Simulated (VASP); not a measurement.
# Te (Pm-3n) in VASP: a series of runs

Te is run at these levels: revPBE; tasks: single point, relaxation of cell and atoms.

Program: VASP 6.6.1. These are calculated values, not measurements. Logs are shortened: lines on timing, memory, paths and dates and some standing lists are left out, and cuts for length are marked.

## 1. The cell of the first run

Symmetry: Pm-3n, No. 223, cubic system. The conventional cell has a = 6.201 Å, b = 6.201 Å, c = 6.201 Å, α = 90.00°, β = 90.00°, γ = 90.00°. Within 4.6 Å of Te (site symmetry m-3) lie 12 Te at 3.47 Å. Te (site symmetry -4m2) has 14 Te at 3.10 to 3.80 Å within 4.1 Å.

## 2. Single point, revPBE

File INCAR:

```
ALGO = Normal ; EDIFF = 1E-7
ENCUT = 520 ; GGA = RE
ISIF = 2 ; ISMEAR = -1
LASPH = T ; LCHARG = T
LELF = T ; LREAL = F
LVHAR = T ; LWAVE = F
NBANDS = 34 ; NELM = 100
PREC = Accurate ; SIGMA = 0.1
```

File KPOINTS:

```
k-points
0
Gamma
  4 4 4
```

File POSCAR:

```
Te
1.0
    6.2007411034      0.0000000000      0.0000000000
    0.0000000000      6.2007411034      0.0000000000
    0.0000000000      0.0000000000      6.2007411034
Te
8
Direct
    1.0000000000      0.0000000000      1.0000000000
    0.5000000000      0.5000000000      0.5000000000
    0.2500000000      0.0000000000      0.5000000000
    0.7500000000      0.0000000000      0.5000000000
    0.5000000000      0.2500000000      1.0000000000
    0.5000000000      0.7500000000      0.0000000000
    1.0000000000      0.5000000000      0.2500000000
    0.0000000000      0.5000000000      0.7500000000
```

Potentials or basis: VASP PAW PBE potentials, release 64 (Te).

On the command line:

```sh
$ cat potpaw_PBE.64/Te/POTCAR > POTCAR
$ mpirun -np 1 vasp_std > vasp.out
```

OUTCAR:

```text
EDIFF = 1E-7
   ENCUT = 520
   GGA = RE
   ISIF = 2
   ISMEAR = -1
   LASPH = T
   LREAL = F
   NELM = 100
   PREC = Accurate

 ion  position               nearest neighbor table
   1  0.000  0.000  0.000-   3 3.47   4 3.47   5 3.47   6 3.47   7 3.47   8 3.47   3 3.47   4 3.47
                             7 3.47   8 3.47   5 3.47   6 3.47
   2  0.500  0.500  0.500-   3 3.47   4 3.47   5 3.47   6 3.47   7 3.47   8 3.47   5 3.47   6 3.47
                             3 3.47   4 3.47   7 3.47   8 3.47
   3  0.250  0.000  0.500-   4 3.10   4 3.10   1 3.47   1 3.47   2 3.47   2 3.47
   4  0.750  0.000  0.500-   3 3.10   3 3.10   1 3.47   1 3.47   2 3.47   2 3.47
   5  0.500  0.250  0.000-   6 3.10   6 3.10   1 3.47   2 3.47   2 3.47   1 3.47
   6  0.500  0.750  0.000-   5 3.10   5 3.10   1 3.47   2 3.47   2 3.47   1 3.47
   7  0.000  0.500  0.250-   8 3.10   8 3.10   1 3.47   2 3.47   1 3.47   2 3.47
   8  0.000  0.500  0.750-   7 3.10   7 3.10   1 3.47   2 3.47   1 3.47   2 3.47

  LATTYP: Found a simple cubic cell.
 ALAT       =     6.2007411034

  Lattice vectors:

 A1 = (   6.2007411034,   0.0000000000,   0.0000000000)
 A2 = (   0.0000000000,   6.2007411034,   0.0000000000)
 A3 = (   0.0000000000,   0.0000000000,   6.2007411034)

Analysis of symmetry for initial positions (statically):
=====================================================================
 Subroutine PRICEL returns:
 Original cell was already a primitive cell.

 Routine SETGRP: Setting up the symmetry group for a
 simple cubic supercell.

 Subroutine GETGRP returns: Found 48 space group operations
 (whereof 24 operations were pure point group operations)
 out of a pool of 48 trial point group operations.

The static configuration has the point symmetry T_h .
 The point group associated with its full space group is O_h .

Analysis of symmetry for dynamics (positions and initial velocities):
=====================================================================
 Subroutine PRICEL returns:
 Original cell was already a primitive cell.

 Routine SETGRP: Setting up the symmetry group for a
 simple cubic supercell.

 Subroutine GETGRP returns: Found 48 space group operations
 (whereof 24 operations were pure point group operations)
 out of a pool of 48 trial point group operations.

The dynamic configuration has the point symmetry T_h .
 The point group associated with its full space group is O_h .

 Subroutine INISYM returns: Found 48 space group operations
 (whereof 24 operations are pure point group operations),
 and found     1 'primitive' translations

----------------------------------------------------------------------------------------

                                     Primitive cell

  volume of cell :     238.4135

  direct lattice vectors                    reciprocal lattice vectors
     6.200741103  0.000000000  0.000000000     0.161271045  0.000000000  0.000000000
     0.000000000  6.200741103  0.000000000     0.000000000  0.161271045  0.000000000
     0.000000000  0.000000000  6.200741103     0.000000000  0.000000000  0.161271045

  length of vectors
     6.200741103  6.200741103  6.200741103     0.161271045  0.161271045  0.161271045

  position of ions in fractional coordinates (direct lattice)
     0.000000000  0.000000000  0.000000000
     0.500000000  0.500000000  0.500000000
     0.250000000  0.000000000  0.500000000
     0.750000000  0.000000000  0.500000000
     0.500000000  0.250000000  0.000000000
     0.500000000  0.750000000  0.000000000
     0.000000000  0.500000000  0.250000000
     0.000000000  0.500000000  0.750000000

  ion indices of the primitive-cell ions
   primitive index   ion index
                 1           1
                 2           2
                 3           3
                 4           4
                 5           5
                 6           6
                 7           7
                 8           8

----------------------------------------------------------------------------------------

 KPOINTS: k-points

Automatic generation of k-mesh.
 Grid dimensions read from file:
 generate k-points for:    4    4    4

 Generating k-lattice:

  Cartesian coordinates                     Fractional coordinates (reciprocal lattice)
     0.040317761  0.000000000  0.000000000     0.250000000  0.000000000  0.000000000
     0.000000000  0.040317761  0.000000000     0.000000000  0.250000000  0.000000000
     0.000000000  0.000000000  0.040317761     0.000000000  0.000000000  0.250000000

  Length of vectors
     0.040317761  0.040317761  0.040317761

  Shift w.r.t. Gamma in fractional coordinates (k-lattice)
     0.000000000  0.000000000  0.000000000

 Subroutine IBZKPT returns following result:
 ===========================================

 Found     10 irreducible k-points:

 Following reciprocal coordinates:
            Coordinates               Weight
  0.000000  0.000000  0.000000      1.000000
  0.250000  0.000000  0.000000      6.000000
  0.500000  0.000000  0.000000      3.000000
  0.250000  0.250000  0.000000     12.000000
  0.500000  0.250000  0.000000     12.000000
  0.500000  0.500000  0.000000      3.000000
  0.250000  0.250000  0.250000      8.000000
  0.500000  0.250000  0.250000     12.000000
  0.500000  0.500000  0.250000      6.000000
  0.500000  0.500000  0.500000      1.000000
   k-points           NKPTS =     10   k-points in BZ     NKDIM =     10   number of bands    NBANDS=     34
   number of dos      NEDOS =    301   number of ions     NIONS =      8
   total plane-waves  NPLWV = 110592
   dimension x,y,z NGX =    48 NGY =   48 NGZ =   48
   dimension x,y,z NGXF=    96 NGYF=   96 NGZF=   96
   ions per type =               8
   NGX,Y,Z   is equivalent  to a cutoff of  12.87, 12.87, 12.87 a.u.
   NGXF,Y,Z  is equivalent  to a cutoff of  25.74, 25.74, 25.74 a.u.
 SYSTEM =  unknown system
   PREC   = accura    normal or accurate (medium, high low for compatibility)
   ISTART =      0    job   : 0-new  1-cont  2-samecut
   ICHARG =      2    charge: 1-file 2-atom 10-const
   ISPIN  =      1    spin polarized calculation?
   LNONCOLLINEAR =      F non collinear calculations
   LSORBIT =      F    spin-orbit coupling
   LASPH  =      T    aspherical Exc in radial PAW
   ENCUT  =  520.0 eV  38.22 Ry    6.18 a.u.  11.53 11.53 11.53*2*pi/ulx,y,z
   NELM   =    100;   NELMIN=  2; NELMDL= -5     # of ELM steps
   EDIFF  = 0.1E-06   stopping-criterion for ELM
   LREAL  =      F    real-space projection
   EDIFFG = 0.1E-05   stopping-criterion for IOM
   NSW    =      0    number of steps for IOM
   IBRION =     -1    ionic relax: 0-MD 1-quasi-New 2-CG
   NFREE  =      0    steps in history (QN), initial steepest desc. (CG)
   ISIF   =      2    stress and relaxation
   ISYM   =      2    0-nonsym 1-usesym 2-fastsym
   POTIM  = 0.5000    time-step for ionic-motion
   TEBEG  =    0.0;   TEEND  =   0.0 temperature during run
   PSTRESS=    0.0 pullay stress
   NELECT =      48.0000    total number of electrons
   NUPDOWN=      -1.0000    fix difference up-down
   EMIN   =  10.00;   EMAX   =-10.00  energy-range for DOS
   EFERMI =   0.00;   METHOD = LEGACY
   ISMEAR =    -1;   SIGMA  =   0.10  broadening in eV -4-tet -1-fermi 0-gaus
   EFERMI_NEDOS =   21; number of points for ismear=-14 and -15
   IALGO  =     38    algorithm
   IMIX   =      4    mixing-type and parameters
     AMIX     =   0.40;   BMIX     =  1.00
     AMIX_MAG =   1.60;   BMIX_MAG =  1.00
  volume/ion in A,a.u.               =      29.80       201.11
  Fermi-wavevector in a.u.,A,eV,Ry     =   0.959500  1.813192 12.526071  0.920640
  Thomas-Fermi vector in A             =   2.088702
   LORBIT       =      0    0 simple, 1 ext, 2 COOP (PROOUT), +10 PAW based schemes
   GGA     = RE    functional components
   LHFCALC =     F    Hartree Fock is set to
   AEXX    =    0.0000 exact exchange contribution
   IVDW    =     0    specifies the selected vdW correction
   LEPSILON=     F    determine dielectric tensor
   LRPA    =     F    only Hartree local field effects (RPA)
 non-spin polarized calculation
  energy-cutoff  :      520.00
  volume of cell :      238.41
 maximum number of plane-waves:      6488
 NGX is ok and might be reduce to    48
   NGX = 23   NGY = 23   NGZ = 23

 number of electron      47.9999992 magnetization

 Free energy of the ion-electron system (eV)
  ---------------------------------------------------
  ext. energy  EPLUGINS =         0.00000000
  ---------------------------------------------------
  free energy    TOTEN  =       -18.76580451 eV

  energy without entropy =      -18.43041233  energy(sigma->0) =      -18.59810842

 E-fermi :   7.2016     XC(G=0):  -9.8305

 val. band max:        7.1664403172   @ k =   0.2500   0.2500   0.2500
 cond. band min:       7.2293591969   @ k =   0.2500   0.2500   0.0000
 fundamental gap:      0.0629188797
 Fermi energy:         7.2015519383

 k-point     1 :       0.0000    0.0000    0.0000
  band No.  band energies     occupation
      1      -6.2956      2.00000
      2      -4.1520      2.00000
      3      -4.1520      2.00000
      4      -4.0125      2.00000
      5      -2.6419      2.00000
      6      -2.5712      2.00000
[... 26 lines left out ...]
     33      12.5793      0.00000
     34      13.8698      0.00000

 k-point     2 :       0.2500    0.0000    0.0000
  band No.  band energies     occupation
      1      -6.0866      2.00000
      2      -4.6408      2.00000
      3      -3.9930      2.00000
      4      -3.9314      2.00000
      5      -2.8377      2.00000
      6      -2.7178      2.00000
[... 26 lines left out ...]
     33      12.5471      0.00000
     34      13.2858      0.00000
[... 257 lines left out ...]
     33      12.8491      0.00000
     34      13.0526      0.00000

 k-point    10 :       0.5000    0.5000    0.5000
  band No.  band energies     occupation
      1      -4.1405      2.00000
      2      -4.1405      2.00000
      3      -3.9483      2.00000
      4      -3.9483      2.00000
      5      -3.9483      2.00000
      6      -3.9483      2.00000
[... 26 lines left out ...]
     33      14.3536      0.00000
     34      14.3536      0.00000

------------------------ aborting loop because EDIFF is reached ----------------------------------------

  FORCE on cell =-STRESS in cart. coord.  units (eV):
  Direction    XX          YY          ZZ          XY          YZ          ZX
  --------------------------------------------------------------------------------------
  -------------------------------------------------------------------------------------
  Total       -0.2058365     -0.2058365     -0.2058365     -0.0000000      0.0000000      0.0000000
  in kB       -1.3832544     -1.3832544     -1.3832544     -0.0000000      0.0000000      0.0000000
  external PRESSURE =      -1.3832544 kB  Pullay stress =       0.0000000 kB

 VOLUME and BASIS-vectors are now :
 -----------------------------------------------------------------------------
  energy-cutoff  :      520.00
  volume of cell :      238.41
      direct lattice vectors                 reciprocal lattice vectors
     6.200741103  0.000000000  0.000000000     0.161271045  0.000000000  0.000000000
     0.000000000  6.200741103  0.000000000     0.000000000  0.161271045  0.000000000
     0.000000000  0.000000000  6.200741103     0.000000000  0.000000000  0.161271045

 POSITION                                       TOTAL-FORCE (eV/Angst)
 -----------------------------------------------------------------------------------
      0.00000      0.00000      0.00000         0.000000     -0.000000      0.000000
      3.10037      3.10037      3.10037         0.000000     -0.000000      0.000000
      1.55019      0.00000      3.10037         0.000000      0.000000     -0.000000
      4.65056      0.00000      3.10037        -0.000000     -0.000000     -0.000000
      3.10037      1.55019      0.00000        -0.000000     -0.000000     -0.000000
      3.10037      4.65056      0.00000         0.000000      0.000000      0.000000
      0.00000      3.10037      1.55019        -0.000000     -0.000000     -0.000000
      0.00000      3.10037      4.65056         0.000000      0.000000      0.000000
 -----------------------------------------------------------------------------------
    total drift:                               -0.000000     -0.000000      0.000000

  FREE ENERGIE OF THE ION-ELECTRON SYSTEM (eV)
  ---------------------------------------------------
  free  energy   TOTEN  =       -18.7658045065 eV

  energy  without entropy=      -18.4304123266  energy(sigma->0) =      -18.59810842
```

Run time: 76 s. Hardware: 1 thread of Intel Xeon Platinum 8488C (Sapphire Rapids), shared host; peak memory 0.33 GiB.

Results:

```
Free energy            : -18.7658 eV
Pressure               : -0.1 GPa
Band gap on the k mesh : zero (bands 24 and 25 overlap by 0.85 eV)
```

Caveat: the PAW data sets were made with another functional, which shifts forces and pressure a little; spin-orbit coupling is left out, which moves the levels of the heavy elements.

## 3. Single point, revPBE

File INCAR:

```
  PREC = Accurate
  ENCUT = 520
  EDIFF = 1E-7
  ISMEAR = -1
  SIGMA = 0.1
  LREAL = F
  LASPH = T
  NELM = 80
  ALGO = Normal
  ISIF = 2
  LWAVE = F
  LCHARG = T
  GGA = RE
  LELF = T
  LVHAR = T
  NBANDS = 34
```

File KPOINTS:

```
regular mesh
0
Gamma
  6 6 6
```

POSCAR is that of step 2.

Potentials or basis: VASP PAW PBE potentials, release 64 (Te).

On the command line:

```sh
$ cat potpaw_PBE.64/Te/POTCAR > POTCAR
$ mpirun -np 1 vasp_std > vasp.out
```

It took 2.2 min on 1 thread of Intel Xeon Platinum 8488C (Sapphire Rapids), shared host; peak memory 0.38 GiB.

Results (log left out):

```
Free energy            : -18.7797 eV
Pressure               : -0.4 GPa
Band gap on the k mesh : zero (bands 24 and 25 overlap by 1.29 eV)
```

Levels at points of the mesh, in eV from the Fermi level:
```csv
k point,band 22,band 23,band 24,band 25,band 26,band 27
"(0.00, 0.00, 0.00)",-0.22,-0.22,0.10,0.10,0.10,1.40
"(0.50, 0.00, 0.00)",-1.02,-0.41,-0.41,0.14,0.14,1.33
"(0.50, 0.50, 0.00)",-0.58,-0.21,-0.21,0.27,0.27,0.40
"(0.50, 0.50, 0.50)",-0.88,-0.75,-0.75,-0.75,-0.75,-0.32
```

Caveat: the PAW data sets were made with another functional, which shifts forces and pressure a little; spin-orbit coupling is left out, which moves the levels of the heavy elements.

## 4. Relaxation of cell and atoms, revPBE

This run uses another cell than the first one, of 28.84 Å³/atom.

File INCAR:

```
SYSTEM = Te
ALGO = Normal
EDIFF = 1E-7
EDIFFG = -0.01
ENCUT = 600
GGA = RE
IBRION = 2
ISIF = 3
ISMEAR = -1
LASPH = .TRUE.
LCHARG = .FALSE.
LREAL = .FALSE.
LWAVE = .FALSE.
NELM = 80
NSW = 80
PREC = Accurate
SIGMA = 0.1
```

File KPOINTS:

```
k-points
0
G
  4 4 4
  0 0 0
```

File POSCAR:

```
Te
1.0
    6.1330711348      0.0000000000      0.0000000000
    0.0000000000      6.1330711348      0.0000000000
    0.0000000000      0.0000000000      6.1330711348
Te
8
Direct
    0.0000000000      0.0000000000      0.0000000000
    0.5000000000      0.5000000000      0.5000000000
    0.2500000000      0.0000000000      0.5000000000
    0.7500000000      0.0000000000      0.5000000000
    0.5000000000      0.2500000000      0.0000000000
    0.5000000000      0.7500000000      0.0000000000
    0.0000000000      0.5000000000      0.2500000000
    0.0000000000      0.5000000000      0.7500000000
```

On the command line:

```sh
$ cat potpaw_PBE.64/Te/POTCAR > POTCAR
$ mpirun -np 1 vasp_std > vasp.out
```

Wall time 3.2 min (1 thread of Intel Xeon Platinum 8488C (Sapphire Rapids), shared host); peak memory 0.38 GiB.

The run converged. Its results:

| Quantity | Value |
| --- | --- |
| Free energy | -18.7354 eV |
| Relaxed volume | 29.74 Å³/atom |
| Relaxed cell | a = 6.197 Å, b = 6.197 Å, c = 6.197 Å, α = 90.00°, β = 90.00°, γ = 90.00° |
| Space group after relaxing (to 0.1 Å) | Pm-3n (No. 223) |
| Energy gained by relaxing | 4.3 meV/atom |
| Ionic steps | 3 |
| Pressure after relaxing | 0.0 GPa |

The path:
| step | energy change (eV) | largest force (eV/Å) | pressure (GPa) | volume (Å³) |
| --- | --- | --- | --- | --- |
| 1 | 0.0000 | 0.0000 | 1.55 | 230.69 |
| 2 | -0.0313 | 0.0000 | -0.41 | 240.16 |
| 3 | -0.0341 | 0.0000 | 0.01 | 237.96 |

Final structure:
```cif
data_structure
_symmetry_space_group_name_H-M 'P 1'
_symmetry_Int_Tables_number 1
_cell_length_a 6.1968
_cell_length_b 6.1968
_cell_length_c 6.1968
_cell_angle_alpha 90.000
_cell_angle_beta 90.000
_cell_angle_gamma 90.000
_cell_volume 237.96
loop_
_atom_site_label
_atom_site_type_symbol
_atom_site_fract_x
_atom_site_fract_y
_atom_site_fract_z
_atom_site_occupancy
Te1 Te 0.00000 0.00000 0.00000 1
Te2 Te 0.50000 0.50000 0.50000 1
Te3 Te 0.25000 0.00000 0.50000 1
Te4 Te 0.75000 0.00000 0.50000 1
Te5 Te 0.50000 0.25000 0.00000 1
Te6 Te 0.50000 0.75000 0.00000 1
Te7 Te 0.00000 0.50000 0.25000 1
Te8 Te 0.00000 0.50000 0.75000 1
```

Levels at points of the mesh, in eV from the Fermi level:
```tsv
k point	band 21	band 22	band 23	band 24	band 25	band 26	band 27	band 28
(0.00, 0.00, 0.00)	-0.22	-0.22	-0.22	0.10	0.10	0.10	1.40	1.40
(0.50, 0.00, 0.00)	-1.02	-1.02	-0.41	-0.41	0.14	0.14	1.33	1.33
(0.50, 0.50, 0.00)	-1.14	-0.57	-0.20	-0.20	0.27	0.27	0.41	0.42
(0.50, 0.50, 0.50)	-0.87	-0.87	-0.75	-0.75	-0.75	-0.75	-0.33	-0.33
```

Caveat: the highest band isn't always empty, so the run may have too few bands; the PAW data sets were made with another functional, which shifts forces and pressure a little; spin-orbit coupling is left out, which moves the levels of the heavy elements.

## 5. Summary

```tsv
task	cell	k mesh	cutoff (eV)	gap on the mesh (eV)	pressure (GPa)
single point	a = 6.201 Å, 8 atoms	4 × 4 × 4	520	none	-0.1
single point	a = 6.201 Å, 8 atoms	6 × 6 × 6	520	none	-0.4
relaxation of cell and atoms	relaxed from a = 6.133 Å, 8 atoms	4 × 4 × 4	600	-	0.0
```

Alike in all rows: level revPBE; potentials or basis VASP PAW PBE potentials, release 64 (Te); no spin polarisation; smearing fermi-dirac 0.1 eV.

Caveats: the PAW data sets were made with another functional, which shifts forces and pressure a little; spin-orbit coupling is left out, which moves the levels of the heavy elements; the highest band isn't always empty, so the run may have too few bands (at least some runs).

Total energies depend on the potentials used, so only differences within one code and one set of settings carry meaning.

The «fundamental gap» in VASP's log is the distance between the sampled levels on either side of the Fermi energy, which even a metal has on a finite mesh.

A closer look at the VASP input:

The output of one of the VASP runs behind these results (Te, revPBE, 4×4×4 mesh) holds a warning:

```
Your highest band is occupied at some k-points! Unless you are
performing a calculation for an insulator or semiconductor, without
unoccupied bands, you have included TOO FEW BANDS!! Please increase
the parameter NBANDS in file INCAR to ensure that the highest band
is unoccupied at all k-points. It is always recommended to include
a few unoccupied bands to accelerate the convergence of
molecular-dynamics runs (even for insulators or semiconductors),
since the presence of unoccupied bands improves wavefunction
prediction and helps to suppress 'band-crossings'.
```

With 29 bands the highest one wasn't always empty. A run without an empty band can't tell whether further states should be occupied, and if they should, its results are off.

So the calculation was run again with this line in the INCAR, and nothing else changed:

```
NBANDS = 41
```

The warning no longer appears.

|  | first run | second run |
| --- | --- | --- |
| energy per atom, σ → 0 (eV) | -2.3211 | -2.3248 |
| relaxed volume per atom (Å³) | 29.74 | 29.71 |
| relaxed length of the first cell vector (Å) | 6.197 | 6.194 |

With the change the energy per atom falls by 0.0037 eV. As far as this setting goes, the second run's values are the better ones. The other settings and the input cell are as before, and weren't tested.

Both runs used VASP 6.6.1, the later one in a build with local bug fixes that don't change this comparison. The second took 210 s on one core of an Intel Xeon 6975P-C, on a shared host.
